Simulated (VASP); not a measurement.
# G0W0 gap of GaN against strain, part 2 of 4

How does the quasiparticle gap of GaN follow strain, and does the starting functional get the slope right? The cell is of the zinc-blende type, one of the forms listed for this formula. The start is a computed cell from the Materials Project.

VASP 6.6.1, plane waves and PAW; the level of theory is named at each step.

So far, gap on the k-mesh (eV): step 3 (empty bands) 1.72.

## (4) G0W0

This step: G0W0 on PBE; plane waves and PAW (Ga_d_GW, N_GW) (VASP 6.6.1).

One pass of GW corrects the levels to first order, with G and W from the starting orbitals.

INCAR

```
SYSTEM = GaN
PREC = Accurate
ENCUT = 450
ISMEAR = 0
SIGMA = 0.01
LREAL = .FALSE.
GGA = PE
NBANDS = 96
ALGO = EVGW0
NELMGW = 1
ENCUTGW = 150
NOMEGA = 48
PRECFOCK = Fast
NBANDSGW = 24
LWAVE = .FALSE.
LCHARG = .FALSE.
```

POSCAR

```
GaN
1.0
    0.0000000000      2.2535006075      2.2535006075
    2.2535006075      0.0000000000      2.2535006075
    2.2535006075      2.2535006075      0.0000000000
Ga N
1 1
Direct
    0.0000000000      0.0000000000      0.0000000000
    0.2500000000      0.2500000000      0.2500000000
```

KPOINTS

```
Automatic mesh
0
Gamma
6 6 6
0 0 0
```

Potentials, in the order of the species: Ga_d_GW and N_GW (PBE family, release 64).

Command:

```console
$ mpirun -np 8 vasp_std
```

Log:

```text
[banner, memory and clock lines left out]
running    8 mpi-ranks, on    1 nodes
 distrk:  each k-point on    8 cores,    1 groups
 distr:  one band on    1 cores,    8 groups

 POSCAR found type information on POSCAR GaN
 POSCAR found :  2 types and       2 ions
 [... a notice as in an earlier step ...]

|                                                                             |
|           W    W    AA    RRRRR   N    N  II  N    N   GGGG   !!!           |
|           W    W   A  A   R    R  NN   N  II  NN   N  G    G  !!!           |
|           W    W  A    A  R    R  N N  N  II  N N  N  G       !!!           |
|           W WW W  AAAAAA  RRRRR   N  N N  II  N  N N  G  GGG   !            |
|           WW  WW  A    A  R   R   N   NN  II  N   NN  G    G                |
|           W    W  A    A  R    R  N    N  II  N    N   GGGG   !!!           |
|                                                                             |
|     The default for ENCUTGWSOFT is different in this version of VASP.       |
|     please manually set ENCUTGWSOFT =150 in the INCAR file.                 |
|                                                                             |

 LDA part: xc-table for (Slater+PW92), standard interpolation
 found WAVECAR, reading the header
 POSCAR, INCAR and KPOINTS ok, starting setup
 FFT: planning ... GRIDC
 FFT: planning ... GRID_SOFT
 FFT: planning ... GRID
 reading WAVECAR
 the WAVECAR file was read successfully
 initial charge from wavefunction
 available memory per node:     34.02 GB, setting MAXMEM to     34832

 The Fermi energy was updated, please check that it is located mid-gap
 values below the HOMO (VB) or above the LUMO (CB) will cause erroneous energies
 E-fermi :   5.9591

 calculate exact exchange contribution
 the WAVEDER file was read successfully
energies w=
    0.000    0.000    0.753    0.000    1.503    0.000    2.246    0.000
    2.982    0.000    3.706    0.000    4.419    0.000    5.120    0.000
    5.807    0.000    6.481    0.000    7.144    0.000    7.795    0.000
    8.438    0.000    9.072    0.000    9.701    0.000   10.327    0.000
   10.951    0.000   11.577    0.000   12.206    0.000   12.843    0.000
   13.490    0.000   14.150    0.000   14.828    0.000   15.529    0.000
   16.256    0.000   17.015    0.000   17.812    0.000   18.657    0.000
   19.556    0.000   20.522    0.000   21.566    0.000   22.704    0.000
   23.957    0.000   25.348    0.000   26.911    0.000   28.683    0.000
   30.720    0.000   33.095    0.000   35.906    0.000   39.294    0.000
   43.467    0.000   48.737    0.000   55.606    0.000   64.931    0.000
   78.294    0.000   98.995    0.000  135.241    0.000  214.665    0.000
 responsefunction array rank=     120
 LDA part: xc-table for (Slater+PW92), standard interpolation

 min. memory requirement per mpi rank    143.2 MB, per node   1146.0 MB

 allocating   6 responsefunctions rank=   120
 shmem allocating  48 responsefunctions rank=   120
 response function shared by NCSHMEM nodes    1
 Doing            6  frequencies on each core in blocks of           48
NQ=   1    0.0000    0.0000    0.0000,
|.........|.........|.........|.........|.........|.........|.........|.........
 performed        411000 updates of chi_q(r,r)
 total number of BLAS operations         42.08 Gflops
NQ=   2    0.1667    0.0000    0.0000,
|.........|.........|.........|.........|.........|.........|.........|.........
 performed       1136000 updates of chi_q(r,r)
 total number of BLAS operations         94.45 Gflops
NQ=   3    0.3333    0.0000    0.0000,
|.........|.........|.........|.........|.........|.........|.........|.........
 performed       1861000 updates of chi_q(r,r)
 total number of BLAS operations        150.18 Gflops
NQ=   4    0.5000    0.0000    0.0000,
|.........|.........|.........|.........|.........|.........|.........|.........
 performed       2475000 updates of chi_q(r,r)
 total number of BLAS operations        190.02 Gflops
NQ=   5    0.1667    0.1667    0.0000,
|.........|.........|.........|.........|.........|.........|.........|.........
 performed       3200000 updates of chi_q(r,r)
 total number of BLAS operations        244.61 Gflops
NQ=   6    0.3333    0.1667    0.0000,
|.........|.........|.........|.........|.........|.........|.........|.........
 performed       4321000 updates of chi_q(r,r)
 total number of BLAS operations        315.69 Gflops
NQ=   7    0.5000    0.1667    0.0000,
|.........|.........|.........|.........|.........|.........|.........|.........
 performed       5442000 updates of chi_q(r,r)
 total number of BLAS operations        393.30 Gflops
NQ=   8   -0.3333    0.1667    0.0000,
|.........|.........|.........|.........|.........|.........|.........|.........
 performed       6563000 updates of chi_q(r,r)
 total number of BLAS operations        472.58 Gflops
NQ=   9   -0.1667    0.1667    0.0000,
|.........|.........|.........|.........|.........|.........|.........|.........
 performed       7537000 updates of chi_q(r,r)
 total number of BLAS operations        542.91 Gflops
NQ=  10    0.3333    0.3333    0.0000,
|.........|.........|.........|.........|.........|.........|.........|.........
 performed       8262000 updates of chi_q(r,r)
 total number of BLAS operations        587.85 Gflops
NQ=  11    0.5000    0.3333    0.0000,
|.........|.........|.........|.........|.........|.........|.........|.........
 performed       9383000 updates of chi_q(r,r)
 total number of BLAS operations        675.79 Gflops
NQ=  12   -0.3333    0.3333    0.0000,
|.........|.........|.........|.........|.........|.........|.........|.........
 performed      10357000 updates of chi_q(r,r)
 total number of BLAS operations        755.29 Gflops
NQ=  13    0.5000    0.5000    0.0000,
|.........|.........|.........|.........|.........|.........|.........|.........
 performed      10907000 updates of chi_q(r,r)
 total number of BLAS operations        792.55 Gflops
NQ=  14    0.5000    0.3333    0.1667,
|.........|.........|.........|.........|.........|.........|.........|.........
 performed      12166000 updates of chi_q(r,r)
 total number of BLAS operations        883.51 Gflops
NQ=  15   -0.3333    0.3333    0.1667,
|.........|.........|.........|.........|.........|.........|.........|.........
 performed      13352000 updates of chi_q(r,r)
 total number of BLAS operations        967.36 Gflops
NQ=  16   -0.3333    0.5000    0.1667,
|.........|.........|.........|.........|.........|.........|.........|.........
 performed      14330000 updates of chi_q(r,r)
 total number of BLAS operations       1052.05 Gflops
 resolving degeneracies of screened two electron integrals

 calculate QP shifts <psi_nk| G(iteration)W_0 |psi_nk>: iteration 1
 entering main loop
```

Elapsed: 49 s, on 8 MPI ranks of Intel Xeon 6975P-C (Granite Rapids), shared host; peak memory 1.6 GiB; 5.1 min of CPU time.

Parts of OUTCAR (step 4):

```text
The static configuration has the point symmetry T_d .

 Found     16 irreducible k-points:

   k-points           NKPTS =     16   k-points in BZ     NKDIM =    216   number of bands    NBANDS=     96

   NELECT =      18.0000    total number of electrons

 E-fermi :   5.9591

 QP shifts <psi_nk| G(iteration)W_0 |psi_nk>: iteration 1
 for sc-GW calculations column KS-energies equals QP-energies in previous step
 and V_xc(KS)=  KS-energies - (<T + V_ion + V_H > + <T+V_H+V_ion>^1  + <V_x>^1)
 k-point   1 :       0.0000    0.0000    0.0000
  band No.  KS-energies  QP-energies   sigma(KS)   V_xc(KS)     V^pw_x(r,r')   Z            occupation Imag(sigma)
    ...
      6      -8.0769     -11.0780     -25.8983     -21.8074     -35.1863       0.7336       2.0000       0.1934
      7       5.0978       4.5510     -18.4471     -17.7320     -21.3412       0.7646       2.0000       0.0965
      8       5.0978       4.5510     -18.4471     -17.7320     -21.3412       0.7646       2.0000       0.0965
      9       5.0978       4.5510     -18.4471     -17.7320     -21.3412       0.7646       2.0000       0.0965
     10       6.8203       7.4202     -12.6078     -13.3584      -9.0917       0.7991       0.0000      -0.0625
     11      15.3897      16.0909     -10.5459     -11.4287      -5.3700       0.7943       0.0000      -0.1378
     12      15.3897      16.0909     -10.5459     -11.4287      -5.3700       0.7943       0.0000      -0.1378
     13      15.3897      16.0909     -10.5459     -11.4287      -5.3700       0.7943       0.0000      -0.1378
    ...

 k-point   2 :       0.1667    0.0000    0.0000
  band No.  KS-energies  QP-energies   sigma(KS)   V_xc(KS)     V^pw_x(r,r')   Z            occupation Imag(sigma)
    ...
      6      -8.0783     -11.0747     -25.8914     -21.8023     -35.1818       0.7328       2.0000       0.1945
      7       2.8139       2.0830     -16.8433     -15.8781     -19.9341       0.7573       2.0000       0.1186
      8       4.8276       4.2478     -18.2165     -17.4564     -21.1554       0.7628       2.0000       0.0993
      9       4.8276       4.2478     -18.2165     -17.4564     -21.1554       0.7628       2.0000       0.0993
     10       8.4316       9.1202     -13.3192     -14.1932      -9.6526       0.7878       0.0000      -0.0682
     11      14.3525      15.1162     -11.0596     -12.0273      -5.9627       0.7892       0.0000      -0.1340
     12      15.7452      16.4668     -10.7371     -11.6524      -5.4469       0.7883       0.0000      -0.1540
     13      15.7452      16.4668     -10.7371     -11.6524      -5.4469       0.7883       0.0000      -0.1540
    ...

 k-point   3 :       0.3333    0.0000    0.0000
  band No.  KS-energies  QP-energies   sigma(KS)   V_xc(KS)     V^pw_x(r,r')   Z            occupation Imag(sigma)
    ...
      6      -7.5924     -10.0128     -23.2055     -19.8729     -31.8725       0.7263       2.0000       0.4217
      7      -0.2621      -1.2037     -15.6521     -14.3659     -19.7106       0.7320       2.0000       0.2131
      8       4.3496       3.7174     -17.8606     -17.0297     -20.8861       0.7609       2.0000       0.1036
      9       4.3496       3.7174     -17.8606     -17.0297     -20.8861       0.7609       2.0000       0.1036
     10       9.5607      10.3072     -12.1366     -13.0758      -7.8799       0.7948       0.0000      -0.0856
     11      13.7371      14.5784     -12.5007     -13.6038      -7.2436       0.7627       0.0000      -0.1518
     12      15.7162      16.3785     -10.6976     -11.5369      -5.4669       0.7891       0.0000      -0.1622
     13      15.7162      16.3785     -10.6976     -11.5369      -5.4669       0.7891       0.0000      -0.1622
    ...

[... 7 parts as in an earlier step ...]

[... 5 further parts left out ...]
```

Numbers from this step:

```yaml
quasiparticle_gap_on_the_mesh: 2.869 eV
smallest_direct_quasiparticle_gap_on_the_mesh: 2.869 eV
gap_of_the_starting_orbitals_on_the_mesh: 1.722 eV
```

GW takes the gap from 1.722 to 2.869 eV. Spin-orbit coupling is left out. The value holds for 96 bands, ENCUTGW = 150 eV and this mesh, and isn't shown to be converged in them.

## (5) Ground state of a strained cell, scale 0.94

This step: PBE; plane waves and PAW (Ga_d_GW, N_GW) (VASP 6.6.1).

The volume is scaled by 0.94, at the same cutoff, mesh and band count, and the chain is run again.

INCAR

```
SYSTEM = GaN
PREC = Accurate
ENCUT = 450
EDIFF = 1E-08
NELM = 100
ISMEAR = 0
SIGMA = 0.01
LREAL = .FALSE.
ALGO = Normal
GGA = PE
NBANDS = 15
LORBIT = 11
LWAVE = .TRUE.
LCHARG = .FALSE.
KPAR = 8
```

POSCAR

```
GaN
1.0
    0.0000000000      2.2074978911      2.2074978911
    2.2074978911      0.0000000000      2.2074978911
    2.2074978911      2.2074978911      0.0000000000
Ga N
1 1
Direct
    0.0000000000      0.0000000000      0.0000000000
    0.2500000000      0.2500000000      0.2500000000
```

KPOINTS is that of step 4.

Command:

```console
$ mpirun -np 8 vasp_std
```

Log:

```text
[banner, memory and clock lines left out]
running    8 mpi-ranks, on    1 nodes
 distrk:  each k-point on    1 cores,    8 groups
 distr:  one band on    1 cores,    1 groups

 POSCAR found type information on POSCAR GaN
 POSCAR found :  2 types and       2 ions
 [... a notice as in an earlier step ...]

 LDA part: xc-table for (Slater+PW92), standard interpolation
 POSCAR, INCAR and KPOINTS ok, starting setup
 FFT: planning ... GRIDC
 FFT: planning ... GRID_SOFT
 FFT: planning ... GRID
 WAVECAR not read
 entering main loop
       N       E                     dE             d eps       ncg     rms          rms(c)
DAV:   1     0.114193548618E+03    0.11419E+03   -0.10610E+04   551   0.174E+03
DAV:   2    -0.676288341911E+01   -0.12096E+03   -0.11500E+03   515   0.370E+02
DAV:   3    -0.140135387900E+02   -0.72507E+01   -0.72124E+01   620   0.996E+01
DAV:   4    -0.141320549895E+02   -0.11852E+00   -0.11850E+00   564   0.139E+01
DAV:   5    -0.141353713778E+02   -0.33164E-02   -0.33163E-02   661   0.232E+00    0.120E+01
DAV:   6    -0.120286893834E+02    0.21067E+01   -0.53163E+00   741   0.509E+01    0.565E+00
DAV:   7    -0.120299210245E+02   -0.12316E-02   -0.30939E-01   571   0.863E+00    0.346E+00
DAV:   8    -0.120253795778E+02    0.45414E-02   -0.42593E-02   544   0.342E+00    0.331E-01
DAV:   9    -0.120240891389E+02    0.12904E-02   -0.53857E-03   772   0.223E+00    0.684E-02
DAV:  10    -0.120242952393E+02   -0.20610E-03   -0.56899E-04   588   0.535E-01    0.279E-02
DAV:  11    -0.120242764436E+02    0.18796E-04   -0.79670E-05   762   0.227E-01    0.629E-03
DAV:  12    -0.120242779411E+02   -0.14974E-05   -0.75058E-06   564   0.306E-02    0.337E-03
DAV:  13    -0.120242777644E+02    0.17665E-06   -0.54332E-07   709   0.110E-02    0.419E-04
DAV:  14    -0.120242777676E+02   -0.31600E-08   -0.24254E-08   557   0.245E-03
   1 F= -.12024278E+02 E0= -.12024278E+02  d E =-.488878E-97
 writing wavefunctions
```

The job ended after 1.6 s (8 MPI ranks; peak memory 1.1 GiB).

From OUTCAR (step 5):

```text
   ENCUT  =  450.0 eV  33.07 Ry    5.75 a.u.   5.40  5.40  5.40*2*pi/ulx,y,z

   NELECT =      18.0000    total number of electrons

 E-fermi :   5.9323

 k-point     1 :       0.0000    0.0000    0.0000
  band No.  band energies     occupation
    ...
      5      -7.4010      2.00000
      6      -7.4010      2.00000
      7       5.7858      2.00000
      8       5.7858      2.00000
      9       5.7858      2.00000
     10       7.9030      0.00000
     11      16.4638      0.00000
     12      16.4638      0.00000
     13      16.4638      0.00000
     14      24.2316      0.00000
    ...

  Total        2.2679595      2.2679595      2.2679595      0.0000000      0.0000000      0.0000000
  in kB      168.8943001    168.8943001    168.8943001      0.0000000      0.0000000      0.0000000
  external PRESSURE =     168.8943001 kB  Pullay stress =       0.0000000 kB

 POSITION                                       TOTAL-FORCE (eV/Angst)
 -----------------------------------------------------------------------------------
      0.00000      0.00000      0.00000        -0.000000     -0.000000     -0.000000
      1.10375      1.10375      1.10375         0.000000      0.000000      0.000000
 -----------------------------------------------------------------------------------
    total drift:                                0.000012      0.000012      0.000012

  FREE ENERGIE OF THE ION-ELECTRON SYSTEM (eV)
  ---------------------------------------------------
  free  energy   TOTEN  =       -12.0242777676 eV

  energy  without entropy=      -12.0242777676  energy(sigma->0) =      -12.02427777

[... 4 parts as in an earlier step ...]

[... 12 further parts left out ...]
```

This step gave:

```yaml
free_energy_toten: -12.02 eV
fermi_energy: 5.932 eV
pressure: 16.89 GPa
gap_on_the_k_mesh: 2.117 eV
least_direct_gap_on_the_k_mesh: 2.117 eV
```

The run ends at a pressure of 16.89 GPa.

## (6) Empty bands, scale 0.94

The empty bands are made again, for the run that follows.

INCAR

```
SYSTEM = GaN
PREC = Accurate
ENCUT = 450
ISMEAR = 0
SIGMA = 0.01
LREAL = .FALSE.
GGA = PE
NBANDS = 96
ALGO = Exact
NELM = 1
LWAVE = .TRUE.
LCHARG = .FALSE.
LOPTICS = .TRUE.
NEDOS = 1000
CSHIFT = 0.1
```

POSCAR is that of step 5.

KPOINTS is that of step 5.

Command:

```console
$ mpirun -np 8 vasp_std
```

Log:

```text
[... set-up lines as in an earlier step ...]
 entering main loop
       N       E                     dE             d eps       ncg     rms          rms(c)
DIA:   1    -0.120242777836E+02   -0.12024E+02    0.00000E+00     0   0.000E+00
   1 F= -.12024278E+02 E0= -.12024278E+02  d E =-.647488E-71
 writing wavefunctions
 optical routines
 imaginary and real dielectric function
 recalculating local potential from charge density
 direction            1
 direction            2
 direction            3
```

Run time: 2 s. Hardware: 8 MPI ranks; peak memory 0.91 GiB.

From OUTCAR (step 6):

```text
  Total        2.2680026      2.2680026      2.2680026     -0.0000000      0.0000000     -0.0000000
  in kB      168.8975073    168.8975073    168.8975073     -0.0000000      0.0000000     -0.0000000
  external PRESSURE =     168.8975073 kB  Pullay stress =       0.0000000 kB

 POSITION                                       TOTAL-FORCE (eV/Angst)
 -----------------------------------------------------------------------------------
      0.00000      0.00000      0.00000         0.000000      0.000000      0.000000
      1.10375      1.10375      1.10375        -0.000000     -0.000000     -0.000000
 -----------------------------------------------------------------------------------
    total drift:                                0.000012      0.000012      0.000012

  FREE ENERGIE OF THE ION-ELECTRON SYSTEM (eV)
  ---------------------------------------------------
  free  energy   TOTEN  =       -12.0242777836 eV

  energy  without entropy=      -12.0242777836  energy(sigma->0) =      -12.02427778

[... 2 parts as in an earlier step ...]

[... 1 further part left out ...]
[key lines of the parts left out:]
E-fermi :   5.9102
```

## Going back to the frequency grid

VASP gave no warning about it, but the frequency grid of the run of step 4 is coarse. The input set NOMEGA = 48 and nothing else about the grid, which reaches 215 eV with a spacing of 0.63 eV near 10 eV. A coarse grid also brings a wide broadening, because the default CSHIFT goes as OMEGAMAX/NOMEGA, and that shifts the quasiparticle levels.

The cure is more frequencies, with the end of the grid's dense part (OMEGAMAX) set by hand. CSHIFT is fixed as well, or the broadening would change with every grid. After a fresh ground state and empty bands, the GW step runs with these changes:

```diff
-NOMEGA = 48
+NOMEGA = 384
+MAXMEM = 1400
+OMEGAMAX = 30
+CSHIFT = 0.2
```

MAXMEM only caps each rank's memory. Started by `mpirun -np 8 vasp_std`, it gives these band edges in OUTCAR:

```text
 k-point   1 :       0.0000    0.0000    0.0000
  band No.  KS-energies  QP-energies   sigma(KS)   V_xc(KS)     V^pw_x(r,r')   Z            occupation Imag(sigma)
    ...
      9       5.0978       4.5705     -18.4250     -17.7321     -21.3413       0.7610       2.0000       0.0243
     10       6.8203       7.4097     -12.6155     -13.3584      -9.0917       0.7933       0.0000      -0.0399
```

All runs of the test:

| run | NOMEGA | OMEGAMAX (eV) | CSHIFT (eV) | spacing near 10 eV (eV) | gap (eV) | wall time |
| --- | --- | --- | --- | --- | --- | --- |
| first run | 48 | default | default | 0.63 | 2.869 | 49 s |
| the same again | 48 | default | default | 0.63 | 2.869 | 93 s |
| test | 192 | 30 | 0.4 | 0.30 | 2.857 | 1.7 min |
| test | 192 | 30 | 0.2 | 0.30 | 2.839 | 92 s |
| rerun | 384 | 30 | 0.2 | 0.15 | 2.839 | 1.7 min |

Doubling the grid from 192 to 384 points moves the gap by under 1 meV. Halving the broadening from 0.4 to 0.2 eV moves it by 18 meV. So the frequency integration is now good to about 0.02 eV. The first run was on 8 MPI ranks of Intel Xeon 6975P-C (Granite Rapids), shared host. The new runs used another build of VASP 6.6.1, on 8 MPI ranks of AMD EPYC (Zen 4) in a virtual machine, shared host.

The quasiparticle gap on this mesh is 2.84 eV, not 2.87 eV: the first grid put it 0.03 eV (1 %) too high. The GW correction to the starting gap is +1.12 eV in place of +1.15 eV. Any other number above that rests on the quasiparticle levels is still that of the coarse grid. The reruns keep the bands, response cutoff and k mesh of the first, so they say nothing about convergence in those.

(Part 2 of 4 ends here.)

[Lines on the potential files, build, host, timing and source positions are cut from VASP's logs without a mark.]

[Logs are printed without paths, hosts, clocks, repeated set-up lines and the standing remarks that a program may print on its own settings, such as how far it seeks lower states.]

[Hosts, paths, dates, database ids (printed as entryN), source tags and the programs' standing remarks are cut or masked in the printed files.]

[Pressures printed for these runs are not shown converged in the cutoff: they can be off by several GPa and have the wrong sign.]

[In band tables of VASP the shares of atoms and orbitals are scaled to a sum of 1 inside the atoms' spheres.]
